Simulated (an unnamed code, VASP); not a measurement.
# WSeS in two plane-wave programs, part 2 of 2

Aim: how closely do two programs agree when they are given the same cell, functional and k mesh? Of the first pair: The structure shown is the end of the unnamed-code relaxation below.

VASP 6.6.1 and the unnamed code.

So far. Step 3 (VASP: single point, PBEsol, relaxed cell, pair 1): The run ends at a pressure of -0.06 GPa, with forces up to 0.022 eV/Å.

## 5. The unnamed code: relaxation, PBEsol

Level of this step: the unnamed code beside VASP: Kohn-Sham DFT, plane waves, PBEsol (unnamed code).

The two programs are compared at the cell with which this relaxation starts, whose forces are those of its first step.

The structure compared here is the start of the unnamed-code relaxation; VASP solves that cell, so the two are compared at the walk's first step.

input.yaml

```yaml
crystal:
  lattice:
    - [3.3, 0.0, 0.0]
    - [-1.65, 2.85788, 0.0]
    - [0.0, 0.0, 20.0]
  atoms:
    - { symbol: W, position: [0.333333, 0.666667, 0.5] }
    - { symbol: S, position: [0.666667, 0.333333, 0.58] }
    - { symbol: Se, position: [0.666667, 0.333333, 0.415] }
  periodic: [true, true, false]
kpoints:
  mp_grid: { grid: [9, 9, 1] }
hamiltonian:
  xc: pbesol
  pseudopotentials: { kind: paw, paw: { folder: soft_1 }, xc_functional: pbe }
scf:
  occupations: { method: gaussian, width: 0.1 }
output:
  forces: true
  stress: true
  eigenvalues: true
relax:
  adjacent_minimum: "off"
  f_tol: 0.05
  max_steps: 80
  cell: { stress_2d_tol: 0.02 }
```

Run with:

```bash
dft run input.yaml --threads 4 --pin off --max-ram 16384MiB --backend cpu --events-out ev --progress --plain --runs-dir out
```

Numbers of over 12 decimals in the logs are rounded to 6 here.

Output:

```text
[...]
--- Band table (eV; the first three rows and the last of 12) ---
[...]
--- Relaxed structure (5 steps of the walk, 5 accepted, 1 SCFs on fresh bases) ---
[...]
cell:  # Å, volume = 270.7658 Å³
    - [3.206969, 0, 0]
    - [-1.603485, 2.777317, 0]
    - [0, 0, 30.4]
  atoms:
    - { symbol: W, position: [0.333333, 0.666667, 0.329747] }
    - { symbol: S, position: [0.666667, 0.333333, 0.380183] }
    - { symbol: Se, position: [0.666667, 0.333333, 0.273622] }
[key lines of the parts left out:]
SCF converged after 9 iterations
Free energy (F): -16568.886939 eV
Fermi energy:    -4.545493 eV
P = ½ c Tr σ = 0.0052 N/m
```

The job ended after 19 s (4 threads of Arm Neoverse V1, shared host; peak memory 0.59 GiB).

## 6. VASP: single point, PBEsol, start cell, pair 2

The same cell, functional, mesh and smearing now go to VASP, with its own data sets.

INCAR

```
SYSTEM = WSeS
PREC = Accurate
ENCUT = 520
EDIFF = 1E-06
NELM = 120
ISMEAR = 0
SIGMA = 0.1
LREAL = .FALSE.
ALGO = Normal
GGA = PS
NBANDS = 15
LASPH = .TRUE.
LORBIT = 11
LWAVE = .FALSE.
LCHARG = .FALSE.
ISIF = 2
LDIPOL = .TRUE.
IDIPOL = 3
DIPOL = 0.5 0.5 0.328
LVHAR = .TRUE.
GGA_COMPAT = .FALSE.
EFERMI = MIDGAP
NELMDL = -8
KPAR = 2
```

POSCAR

```
WSeS
1.0
    3.2999980000      0.0000000000      0.0000000000
   -1.6499990000      2.8578820000      0.0000000000
    0.0000000000      0.0000000000     30.4000000000
W S Se
1 1 1
Direct
    0.3333333917      0.6666667833      0.3289473684
    0.6666667250      0.3333334500      0.3815789474
    0.6666667250      0.3333334500      0.2730263158
```

KPOINTS

```
Automatic mesh
0
Gamma
9 9 1
0 0 0
```

The projector-augmented-wave data sets are W, S and Se (PBE family, release 64).

Run with:

```bash
mpirun -np 2 vasp_std
```

Output:

```text
[banner, memory and clock lines left out]
running    2 mpi-ranks, on    1 nodes
[...]
[... a notice as in an earlier step ...]

 LDA part: xc-table for (Slater+PW92), standard interpolation
 POSCAR, INCAR and KPOINTS ok, starting setup
[...]
entering main loop
       N       E                     dE             d eps       ncg     rms          rms(c)
DAV:   1     0.136746409396E+03    0.13675E+03   -0.55099E+03   360   0.834E+02
DAV:   2    -0.698901666380E+01   -0.14374E+03   -0.13292E+03   619   0.157E+02
DAV:   3    -0.250749462596E+02   -0.18086E+02   -0.17948E+02   521   0.705E+01
DAV:   4    -0.254607336767E+02   -0.38579E+00   -0.38417E+00   466   0.131E+01
[...]
DAV:  24    -0.241010872706E+02   -0.51269E-05   -0.15324E-07   391   0.153E-03    0.441E-04
DAV:  25    -0.241010902974E+02   -0.30268E-05   -0.88801E-08   362   0.103E-03    0.858E-04
DAV:  26    -0.241010909466E+02   -0.64917E-06   -0.10833E-08   397   0.358E-04
   1 F= -.24101091E+02 E0= -.24101091E+02  d E =-.279860E-29
```

OUTCAR, selected parts (step 6):

```text
  Total       -3.9380251     -3.9380249     -3.7197553     -0.0000000      0.0000000      0.0000000
  in kB      -22.0068313    -22.0068297    -20.7870761     -0.0000000      0.0000000      0.0000000
  external PRESSURE =     -21.6002457 kB  Pullay stress =       0.0000000 kB

 POSITION                                       TOTAL-FORCE (eV/Angst)
 -----------------------------------------------------------------------------------
      0.00000      1.90525     10.00000         0.000000      0.000000      0.976005
      1.65000      0.95263     11.60000         0.000000     -0.000000     -1.624820
      1.65000      0.95263      8.30000        -0.000000     -0.000000      0.648815
 -----------------------------------------------------------------------------------
    total drift:                               -0.000000     -0.000305      0.000126

  FREE ENERGIE OF THE ION-ELECTRON SYSTEM (eV)
  ---------------------------------------------------
  free  energy   TOTEN  =       -24.1010909466 eV

  energy  without entropy=      -24.1010909466  energy(sigma->0) =      -24.10109095

[... 3 further parts left out ...]
[key lines of the parts left out:]
E-fermi :  -2.5395
```

The run ends at a pressure of -2.16 GPa, with forces up to 1.6 eV/Å.

## 7. Comparison

What differs besides the data sets and the points named for the pairs above, as far as they apply: the data sets hold 36 valence electrons in the unnamed code (on its PAW soft_1 files) and 18 in VASP; the unnamed code takes its cutoff from its data sets, VASP runs at 520 eV. Total energies have different zeros and are not compared.

Forces (eV/Å; atoms numbered as in POSCAR):

| atom | unnamed code x, y, z | VASP x, y, z |
| --- | --- | --- |
| W1 | 0.000, 0.000, 0.961 | 0.000, 0.000, 0.976 |
| S2 | 0.000, 0.000, -1.570 | 0.000, 0.000, -1.625 |
| Se3 | 0.000, 0.000, 0.609 | 0.000, 0.000, 0.649 |

The forces differ by 23 meV/Å r.m.s., which is 3.5 % of the r.m.s. force of 0.668 eV/Å (both taken over all components). Where the cell holds vacuum, a pressure given here is an average over it and none of the material.

## 8. Further runs

Further runs change the set-up of one program: the unnamed code's method, potentials or start, or VASP's data sets, cutoff or form of LDA. The table gives that difference for each run.

| run | r.m.s. force difference (meV/Å) |
| --- | --- |
| as above | 23 |
| VASP with the data sets W, S and Se_sv_GW and a cutoff of 620 eV | 35 |

## 9. The unnamed code: relaxation, PBEsol

This run makes the geometry at which the two programs are then compared.

The structure compared here is the end of the unnamed-code relaxation.

This is the run of step 5 again, met here at its other cell.

## 10. VASP: single point, PBEsol, relaxed cell, pair 3

The same cell, functional, mesh and smearing now go to VASP, with its own data sets.

INCAR is that of step 6.

POSCAR

```
WSeS
1.0
    3.2069693250      0.0000000000      0.0000000000
   -1.6034846625      2.7773169046      0.0000000000
    0.0000000000      0.0000000000     30.4000000000
W S Se
1 1 1
Direct
    0.3333333333      0.6666666667      0.3297472345
    0.6666666666      0.3333333334      0.3801834669
    0.6666666666      0.3333333334      0.2736219301
```

KPOINTS is that of step 6.

Run with:

```bash
mpirun -np 2 vasp_std
```

Output:

```text
[... set-up lines as in an earlier step ...]
 entering main loop
       N       E                     dE             d eps       ncg     rms          rms(c)
DAV:   1     0.137709052597E+03    0.13771E+03   -0.57035E+03   360   0.842E+02
DAV:   2    -0.751931683889E+01   -0.14523E+03   -0.13402E+03   598   0.159E+02
DAV:   3    -0.251059355712E+02   -0.17587E+02   -0.17430E+02   521   0.700E+01
DAV:   4    -0.254717448949E+02   -0.36581E+00   -0.36392E+00   480   0.127E+01
[...]
DAV:  25    -0.242762572779E+02   -0.24502E-05   -0.46977E-08   355   0.612E-04    0.315E-04
DAV:  26    -0.242762593670E+02   -0.20891E-05   -0.54231E-08   334   0.693E-04    0.157E-04
DAV:  27    -0.242762603199E+02   -0.95289E-06   -0.18593E-08   348   0.542E-04
   1 F= -.24276260E+02 E0= -.24276260E+02  d E =-.216162E-38
```

From OUTCAR (step 10):

```text
  Total       -0.1240022     -0.1240022     -0.0698256      0.0000000     -0.0000000      0.0000000
  in kB       -0.7337469     -0.7337469     -0.4131724      0.0000000     -0.0000000      0.0000000
  external PRESSURE =      -0.6268887 kB  Pullay stress =       0.0000000 kB

 POSITION                                       TOTAL-FORCE (eV/Angst)
 -----------------------------------------------------------------------------------
     -0.00000      1.85154     10.02432        -0.000000     -0.000000      0.010585
      1.60348      0.92577     11.55758        -0.000000     -0.000000     -0.021989
      1.60348      0.92577      8.31811         0.000000      0.000000      0.011404
 -----------------------------------------------------------------------------------
    total drift:                                0.000000     -0.000000      0.000208

  FREE ENERGIE OF THE ION-ELECTRON SYSTEM (eV)
  ---------------------------------------------------
  free  energy   TOTEN  =       -24.2762603199 eV

  energy  without entropy=      -24.2762603199  energy(sigma->0) =      -24.27626032

[... 2 parts as in an earlier step ...]

[... 1 further part left out ...]
[key lines of the parts left out:]
E-fermi :  -2.2974
```

The run ends at a pressure of -0.06 GPa, with forces up to 0.022 eV/Å.

## 11. Differences

What differs besides the data sets and the points named for the pairs above, as far as they apply: the data sets hold 36 valence electrons in the unnamed code (on its PAW soft_1 files) and 18 in VASP. Total energies have different zeros and are not compared.

Compared:

| quantity | unnamed code | VASP | difference |
| --- | --- | --- | --- |
| gap on the k mesh (eV) | 1.832 | 1.824 | +0.008 |

The largest component of a force difference here is 25 meV/Å. A gap on the mesh is an upper bound, since the band edges may lie between its points; neither run holds spin-orbit coupling, which can move the band edges of a compound of W. Where the cell holds vacuum, a pressure given here is an average over it and none of the material.

## 12. Summary of results

```
difference in gap on the k mesh (single point, PBEsol, relaxed cell, pair 1) : 0.0043 eV
r.m.s. force difference (single point, PBEsol, relaxed cell, pair 1)         : 10 meV/Å
r.m.s. force difference (single point, PBEsol, start cell, pair 2)           : 3.5 % of the r.m.s. force
difference in gap on the k mesh (single point, PBEsol, relaxed cell, pair 3) : 0.0081 eV
r.m.s. force difference (single point, PBEsol, relaxed cell, pair 3)         : 10 meV/Å
```

The r.m.s. force difference is 3.5 % of the r.m.s. force (single point, PBEsol, start cell, pair 2), beyond the 3 % picked in this series as the mark of a large difference. The data sets hold unlike numbers of valence electrons (36 in the unnamed code and 18 in VASP), so part of the differences may come from the potentials. Single point, PBEsol, start cell, pair 2, VASP with the data sets W, S and Se_sv_GW and a cutoff of 620 eV: r.m.s. force difference goes from 23 to 35 meV/Å. Pairs 1 and 3 hold one cell, so they aren't independent. Such differences can come from data sets, numerical settings and the points named under the comparisons, not from the functional's error against experiment.

[Lines on the potential files, build, host, timing and source positions are cut from VASP's logs without a mark.]

[Logs are printed without paths, hosts, clocks, repeated set-up lines and the standing remarks that a program may print on its own settings, such as how far it seeks lower states.]

[Hosts, paths, dates, database ids (printed as entryN), source tags and the programs' standing remarks are cut or masked in the printed files.]
